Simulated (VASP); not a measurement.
The system is Ir.

```
CELL_PARAMETERS angstrom
2.71486 0.00000 0.00000
-1.35743 2.35114 0.00000
0.00000 0.00000 8.86674
ATOMIC_POSITIONS crystal
Ir 0.00000 0.00000 0.00000
Ir 0.00000 0.00000 0.50000
Ir 0.33333 0.66667 0.25000
Ir 0.66667 0.33333 0.75000
```

- Program: VASP 6.6.1
- Task: relaxation of cell and atoms
- Functional: PBE
- Potentials or basis: VASP PAW PBE potentials, release 64 (Ir)
- Cutoff: 600 eV
- k mesh: 13 × 13 × 4
- Occupations: fermi-dirac, width 0.1 eV
- Spin: no spin polarisation

At the start: pressure 10.8 GPa; volume 14.15 Å³/atom.

How do energy, volume and symmetry change on relaxing?

Over 4 steps the energy falls by 13.5 meV/atom and the volume is 14.56 Å³/atom (+2.9 %); space group P6_3/mmc (No. 194, to 0.05 Å).

The path:
| step | energy change (eV) | largest force (eV/Å) | pressure (GPa) | volume (Å³) |
| --- | --- | --- | --- | --- |
| 1 | 0.0000 | 0.0000 | 10.77 | 56.60 |
| 2 | 0.5752 | 0.0000 | -27.75 | 64.75 |
| 3 | -0.0539 | 0.0000 | -0.47 | 58.34 |
| 4 | -0.0540 | 0.0000 | -0.03 | 58.26 |

Final structure:
```yaml
crystal:
  lattice:
    - [2.74103, 0.00000, 0.00000]
    - [-1.37052, 2.37381, 0.00000]
    - [0.00000, 0.00000, 8.95380]
  atoms:
    - { symbol: Ir, position: [0.00000, 0.00000, 0.00000] }
    - { symbol: Ir, position: [0.00000, 0.00000, 0.50000] }
    - { symbol: Ir, position: [0.33333, 0.66667, 0.25000] }
    - { symbol: Ir, position: [0.66667, 0.33333, 0.75000] }
```

Timing: the PBE cell relaxation behind this (4 atoms in its input) needed 2 min of wall time on one MPI rank of Intel Xeon 6975P-C (Granite Rapids). Command: `mpirun -np 1 vasp_std > vasp.out`. The host was shared with other jobs, which can slow a run.

Refining the calculation:

There is a warning in the output of the VASP run above:

```
Your highest band is occupied at some k-points! Unless you are
performing a calculation for an insulator or semiconductor, without
unoccupied bands, you have included TOO FEW BANDS!! Please increase
the parameter NBANDS in file INCAR to ensure that the highest band
is unoccupied at all k-points. It is always recommended to include
a few unoccupied bands to accelerate the convergence of
molecular-dynamics runs (even for insulators or semiconductors),
since the presence of unoccupied bands improves wavefunction
prediction and helps to suppress 'band-crossings'.
```

With 22 bands the highest one wasn't always empty. A run without an empty band can't tell whether further states should be occupied, and if they should, its results are off.

So the calculation was run again with this line in the INCAR, all else as before:

```
NBANDS = 31
```

The warning no longer appears.

|  | first run | second run |
| --- | --- | --- |
| relaxed volume per atom (Å³) | 14.56 | 14.57 |
| relaxed length of the first cell vector (Å) | 2.741 | 2.741 |
| relaxed length of the third cell vector (Å) | 8.954 | 8.954 |

Here the values hardly move, which could only be known by checking.

Both runs used VASP 6.6.1, the later one in a build with local bug fixes. The second took 208 s on one core of an Intel Xeon 6975P-C, on a shared host.
